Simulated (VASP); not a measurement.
Crystal: MgSnO2.

```
CELL_PARAMETERS angstrom
7.72106 -0.05031 -0.01208
-0.02515 3.86552 -0.04803
-0.00809 -0.06432 5.28754
ATOMIC_POSITIONS crystal
Mg 0.99296 0.99685 0.93160
Mg 0.51604 0.02599 0.88233
Sn 0.24392 0.47721 0.18502
Sn 0.75248 0.50611 0.23748
O 0.25074 0.00009 0.00091
O 0.76156 0.00736 0.95877
O 0.99500 0.45420 0.99988
O 0.49261 0.46833 0.99883
```

The cell was built by a generator and needn't be a form met in nature.

- Program: VASP 6.6.1
- Task: relaxation of cell and atoms
- Functional: PBE
- Potentials or basis: VASP PAW PBE potentials, release 64 (Mg, Sn_d, O)
- Cutoff: 520 eV
- k mesh: 3 × 5 × 4
- Occupations: gaussian, width 0.05 eV
- Spin: no spin polarisation

At the start: pressure 3.9 GPa; volume 19.72 Å³/atom.

Task: Where does the relaxation end?

Result: Over 21 steps the energy falls by 192.1 meV/atom and the volume is 19.84 Å³/atom (+0.6 %); space group Pm (No. 6, to 0.05 Å).

The path:
```tsv
step	energy change (eV)	largest force (eV/Å)	pressure (GPa)	volume (Å³)
1	0.0000	3.7180	3.86	157.78
2	-0.9784	1.6132	-4.17	168.68
3	-1.1222	1.7248	-2.99	165.11
4	-1.4355	0.8615	0.39	158.09
5	-1.4406	0.8887	0.93	157.18
6	-1.5150	0.3504	-0.06	158.25
7	-1.5157	0.3850	-0.07	158.36
8	-1.5277	0.1494	-0.11	158.27
9	-1.5295	0.1628	-0.09	158.23
10	-1.5328	0.0834	0.16	157.93
11	-1.5332	0.0835	0.24	157.81
12	-1.5348	0.0514	-0.06	158.45
13	-1.5348	0.0562	-0.15	158.55
14	-1.5356	0.0608	-0.08	158.51
15	-1.5357	0.0660	-0.05	158.49
16	-1.5362	0.0448	0.10	158.30
17	-1.5362	0.0453	0.06	158.29
18	-1.5362	0.0472	0.14	158.25
19	-1.5365	0.0375	0.06	158.41
20	-1.5367	0.0391	0.00	158.58
21	-1.5371	0.0276	-0.06	158.69
```

Final structure:
```xyz
8
Lattice="7.8383 -0.0007 0.0917 0.0000 3.8766 -0.0095 0.0608 -0.0134 5.2231" Properties=species:S:1:pos:R:3 pbc="T T T"
Mg    0.0747    3.8321    4.7458
Mg    3.9938    3.8290    4.7270
Sn    1.9807    1.9089    1.0914
Sn    5.8547    1.9076    1.1310
O     2.0335    3.8318    5.1901
O     5.9430    3.8306    5.2279
O     0.0070    1.9082    0.0239
O     3.9854    1.8921    5.2157
```

The PBE cell relaxation behind this (8 atoms in its input) took 6.1 min on 4 MPI ranks of AMD EPYC 7R13 (Zen 3). The command was `mpirun -np 4 vasp_std > vasp.out`. The host was shared with other jobs.

A second look at the settings:

The output of the VASP run above holds a warning:

```
You have a (more or less) 'small supercell' and for smaller cells
it is recommended to use the reciprocal-space projection scheme!
The real-space optimization is not efficient for small cells and it
is also less accurate ...
Therefore, set LREAL=.FALSE. in the INCAR file.
```

LREAL = Auto evaluates the projectors on a real-space grid. That approximation is meant to save time in large cells, and LREAL = .FALSE. avoids its error.

The run was repeated with this line in the INCAR, and nothing else changed:

```
LREAL = .FALSE.
```

The warning no longer appears.

|  | first run | second run |
| --- | --- | --- |
| energy per atom, σ → 0 (eV) | -5.5853 | -5.6602 |
| relaxed volume per atom (Å³) | 19.84 | 17.39 |
| gap on the k mesh (eV) | 1.70 | 1.87 |

The two relaxations end in noticeably different cells, so the difference may come largely from reaching another minimum, and not from the setting alone. The second run's values belong to that other cell.

Both runs used VASP 6.6.1, the later one in a build with local bug fixes that don't change this comparison. The second took 68 min on one core of an Intel Xeon Platinum 8259CL, on a shared host.
